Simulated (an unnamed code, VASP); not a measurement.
# MoS2 in two plane-wave programs, part 2 of 2

Aim: how closely do two programs agree when they are given the same cell, functional and k mesh? The cell is taken from a series of runs on this material, whose earlier steps may have relaxed, scaled, displaced or heated it; both programs get it as it stands.

VASP 6.6.1 and the unnamed code.

So far. Step 4 (Differences): The forces differ by 0.8 meV/Å r.m.s., which is 0.5 % of the r.m.s. force of 0.161 eV/Å (both taken over all components). A gap on the mesh is an upper bound, since the band edges may lie between its points.

**5. VASP: single point, r2SCAN**

Level of this step: r2SCAN, no spin polarisation; plane waves and PAW (Mo_sv, S) (VASP).

A single point takes one fixed geometry, so differences don't come from the geometry; what else differs is listed under the comparison.

Contents of INCAR:

```
SYSTEM = MoS2
PREC = Accurate
ENCUT = 550
EDIFF = 1E-06
NELM = 200
ISMEAR = 0
SIGMA = 0.01
LREAL = .FALSE.
ALGO = All
METAGGA = R2SCAN
LASPH = .TRUE.
NBANDS = 48
LORBIT = 11
LWAVE = .FALSE.
LCHARG = .FALSE.
ISIF = 2
GGA_COMPAT = .FALSE.
EFERMI = MIDGAP
LMIXTAU = .TRUE.
KPAR = 2
ISEARCH = 1
```

Contents of POSCAR:

```
MoS2
1.0
    3.1840155185      0.0000000000      0.0000000000
   -1.5920077592      2.7574383250      0.0000000000
    0.0000000000      0.0000000000     28.3873198000
Mo S
3 6
Direct
    0.6666666700      0.3333333300      0.0000000000
    0.3333333367      0.6666666633      0.7718352300
    0.3333333367      0.6666666633      0.2281647700
    0.3333333367      0.6666666633      0.0546658800
    0.6666666700      0.3333333300      0.8265069100
    0.6666666700      0.3333333300      0.2828124900
    0.3333333367      0.6666666633      0.9453341200
    0.6666666700      0.3333333300      0.7171875100
    0.6666666700      0.3333333300      0.1734930900
```

Contents of KPOINTS:

```
Automatic mesh
0
Gamma
12 12 2
0 0 0
```

Potentials, in the order of the species: Mo_sv and S (PBE family, release 64).

Launch:

```sh
> mpirun -np 2 vasp_std
```

Numbers of over 12 decimals in the logs are rounded to 6 here.

Output:

```text
[banner, memory and clock lines left out]
running    2 mpi-ranks, on    1 nodes
[...]
[... a notice as in an earlier step ...]

 LDA part: xc-table for (None), standard interpolation
 POSCAR, INCAR and KPOINTS ok, starting setup
[...]
entering main loop
       N       E                     dE             d eps       ncg     rms           ort
DAV:   1     0.642049222703E+03    0.64205E+03   -0.45032E+04  1824   0.158E+03
DAV:   2    -0.116250675586E+03   -0.75830E+03   -0.73635E+03  1824   0.381E+02
DAV:   3    -0.162468473228E+03   -0.46218E+02   -0.45352E+02  1824   0.843E+01
DAV:   4    -0.164089628331E+03   -0.16212E+01   -0.16113E+01  1824   0.149E+01
DAV:   5    -0.164135687338E+03   -0.46059E-01   -0.45992E-01  1824   0.252E+00
SDA:   6    -0.123029373436E+03    0.41106E+02   -0.45992E-01  1824   0.766E+02   0.000E+00
 gam= 0.000 g(H,U,f)=  0.557E+02 0.210E+02 0.000E+00 ort(H,U,f) = 0.000E+00 0.000E+00 0.000E+00
 gam= 0.000 trial= 0.400  step=  0.2527 mean=  0.4000
[...]
gam= 0.594 trial= 0.447  step=  0.5472 mean=  0.4471
CGA:  23    -0.135085144213E+03   -0.16103E-04   -0.16111E-04  1824   0.302E-04  -0.103E-06
 gam= 0.501 g(H,U,f)=  0.281E-04 0.203E-05 0.000E+00 ort(H,U,f) =-0.746E-06 0.643E-06 0.000E+00
 gam= 0.501 trial= 0.457  step=  0.4573 mean=  0.4571
CGA:  24    -0.135085151098E+03   -0.68846E-05   -0.68845E-05  1824   0.153E-04  -0.136E-06
 gam= 0.506 g(H,U,f)=  0.136E-04 0.167E-05 0.000E+00 ort(H,U,f) = 0.306E-06-0.442E-06 0.000E+00
 gam= 0.506 trial= 0.457  step=  0.4396 mean=  0.4572
CGA:  25    -0.135085154437E+03   -0.33388E-05   -0.33375E-05  1824   0.751E-05  -0.260E-06
 gam= 0.492 g(H,U,f)=  0.665E-05 0.859E-06 0.000E+00 ort(H,U,f) = 0.575E-06-0.834E-06 0.000E+00
 gam= 0.492 trial= 0.455  step=  0.4855 mean=  0.4554
CGA:  26    -0.135085156228E+03   -0.17908E-05   -0.17917E-05  1824   0.337E-05  -0.606E-07
 gam= 0.449 g(H,U,f)=  0.321E-05 0.166E-06 0.000E+00 ort(H,U,f) = 0.202E-07-0.809E-07 0.000E+00
 gam= 0.449 trial= 0.458  step=  0.5516 mean=  0.4584
CGA:  27    -0.135085157152E+03   -0.92452E-06   -0.92242E-06  1824   0.173E-05  -0.297E-07
 gam= 0.512 g(H,U,f)=  0.166E-05 0.702E-07 0.000E+00 ort(H,U,f) =-0.127E-07-0.169E-07 0.000E+00
 gam= 0.512 trial= 0.468  step=  0.7377 mean=  0.4677
 final diagonalization occupied
   1 F= -.13508516E+03 E0= -.13508516E+03  d E =0.000000E+00
```

OUTCAR, selected parts (step 5):

```text
  Total        0.1525840      0.1525840      0.1837759      0.0000000      0.0000000      0.0000000
  in kB        0.9808762      0.9808762      1.1813914      0.0000000      0.0000000      0.0000000
  external PRESSURE =       1.0477146 kB  Pullay stress =       0.0000000 kB

 POSITION                                       TOTAL-FORCE (eV/Angst)
 -----------------------------------------------------------------------------------
      1.59201      0.91915      0.00000         0.000000      0.000000      0.000000
      0.00000      1.83829     21.91033         0.000000     -0.000000      0.001974
      0.00000      1.83829      6.47699        -0.000000     -0.000000     -0.001974
      0.00000      1.83829      1.55182         0.000000      0.000000      0.018990
      1.59201      0.91915     23.46232        -0.000000      0.000000      0.019060
      1.59201      0.91915      8.02829         0.000000     -0.000000      0.019430
      0.00000      1.83829     26.83550         0.000000      0.000000     -0.018990
      1.59201      0.91915     20.35903         0.000000     -0.000000     -0.019430
      1.59201      0.91915      4.92500        -0.000000      0.000000     -0.019060
 -----------------------------------------------------------------------------------
    total drift:                               -0.000134      0.000077     -0.000000

  FREE ENERGIE OF THE ION-ELECTRON SYSTEM (eV)
  ---------------------------------------------------
  free  energy   TOTEN  =      -135.0851571521 eV

  energy  without entropy=     -135.0851571521  energy(sigma->0) =     -135.08515715

[... 1 part as in an earlier step ...]

[... 2 further parts left out ...]
[key lines of the parts left out:]
E-fermi :   3.1948
```

The PAW data sets were made with PBE, which is usual practice but a small mismatch for other functionals.

**6. The unnamed code: single point, r2SCAN**

The same cell, functional and mesh now go to the unnamed code, which takes its cutoff from its data sets.

The cell is taken from a series of runs on this material, whose earlier steps may have relaxed, scaled, displaced or heated it; both programs get it as it stands.

Contents of input.yaml:

```yaml
crystal:
  lattice:
    - [3.1840155185, 0.0, 0.0]
    - [-1.5920077592, 2.757438325, 0.0]
    - [0.0, 0.0, 28.3873198]
  atoms:
    - { symbol: Mo, position: [0.66666667, 0.33333333, 0.0] }
    - { symbol: Mo, position: [0.33333333, 0.66666667, 0.77183523] }
    - { symbol: Mo, position: [0.33333333, 0.66666667, 0.22816477] }
    - { symbol: S, position: [0.33333333, 0.66666667, 0.05466588] }
    - { symbol: S, position: [0.66666667, 0.33333333, 0.82650691] }
    - { symbol: S, position: [0.66666667, 0.33333333, 0.28281249] }
    - { symbol: S, position: [0.33333333, 0.66666667, 0.94533412] }
    - { symbol: S, position: [0.66666667, 0.33333333, 0.71718751] }
    - { symbol: S, position: [0.66666667, 0.33333333, 0.17349309] }
kpoints:
  mp_grid: { grid: [12, 12, 2] }
  band_path:
    path:
      - [0.0, 0.0, 0.0]
      - [0.5, 0.0, 0.0]
      - [0.33333333, 0.33333333, 0.0]
      - [0.0, 0.0, 0.5]
      - [0.5, 0.0, 0.5]
      - [0.33333333, 0.33333333, 0.5]
    npoints: 1
hamiltonian:
  xc: r2scan
  pseudopotentials: { kind: paw, paw: { folder: soft_1 } }
scf:
  occupations: { method: fixed }
  n_extra_bands: 7
output:
  eigenvalues: true
  forces: true
  stress: true
```

Launch:

```sh
> dft run input.yaml --threads 3 --pin off --max-ram 92160MiB --backend cuda --events-out ev --progress --plain --runs-dir out --devices 1 --max-vram 13GiB
```

Output:

```text
[...]
GPUs: using 1 of 1 available (devices: 1).
[...]
GPU FFT provider: cuFFT
GPU libraries: cuBLAS 13.8.2, cuFFT 12.4.0, cuSOLVER 12.3.4
Crystal: 9 atoms, lattice volume = 249.233 Å³
Basis set: ecut = 500 eV, 6325 PW (Γ), exchange–correlation on 96×96×864 points (64 copies of the dense FFT grid, shifted against one another)
[...]
k-point 0: bands = [... 35 lower, 3.0406, 4.1436, 4.5146, 4.7967, 7.2467, 7.2467, 7.2540, 7.2540, ... 3 higher]
  k-point 1: bands = [... 35 lower, 3.0406, 4.1436, 4.5146, 4.7967, 7.2467, 7.2467, 7.2540, 7.2540, ... 3 higher]
  k-point 2: bands = [... 35 lower, 3.3639, 4.1191, 4.4360, 4.6580, 7.1322, 7.1428, 7.1566, 7.2355, ... 3 higher]
  k-point 37: bands = [... 35 lower, 2.0845, 4.2463, 4.2793, 4.3097, 6.0438, 6.0451, 6.0453, 7.3600, ... 3 higher]
[key lines of the parts left out:]
SCF converged after 11 iterations
Free energy (F): -20346.519668 eV
Fermi energy:    4.796709 eV
P = ⅓ Tr σ = 0.0831 GPa (0.831 kbar)
```

The job ended after 11 s (1 × NVIDIA H100 80GB HBM3 (shared by up to 6 runs) with 3 threads of AMD EPYC 7R13 (Zen 3), shared host; peak memory 1.3 GiB).

**7. Side by side**

What differs besides the data sets and the points named for the pairs above, as far as they apply: VASP keeps PBE cores, the unnamed code makes them for the functional; fixed occupations in the unnamed code, narrow Gaussian smearing in VASP; the cutoff is 500 eV in the unnamed code and 550 eV in VASP. Total energies have different zeros and are not compared.

The two programs side by side:

```
              quantity  unnamed  VASP  difference
        pressure (GPa)    0.08   0.10       -0.02
gap on the k mesh (eV)   1.247  1.265      -0.018
```

The largest component of a force difference here is 4 meV/Å. A gap on the mesh is an upper bound, since the band edges may lie between its points.

**8. Outcome**

| Quantity | Value |
| --- | --- |
| r.m.s. force difference (single point, LDA) | 0.82 meV/Å |
| difference in gap on the k mesh (single point, r2SCAN) | -0.018 eV |

The difference in gap on the k mesh is -0.018 eV (single point, r2SCAN), within the 0.08 eV picked in this series as the mark of a large difference. VASP runs on this material, other cells and data sets included, that failed, at least at their first try: single point, r2SCAN (not converged). How closely two codes agree says nothing of how well the functional describes the real material.

[Lines on the potential files, build, host, timing and source positions are cut from VASP's logs without a mark.]

[Logs are printed without paths, hosts, clocks, repeated set-up lines and the standing remarks that a program may print on its own settings, such as how far it seeks lower states.]

[Hosts, paths, dates, database ids (printed as entryN), source tags and the programs' standing remarks are cut or masked in the printed files.]

[VASP runs that did not converge can be left out without a line of their own.]
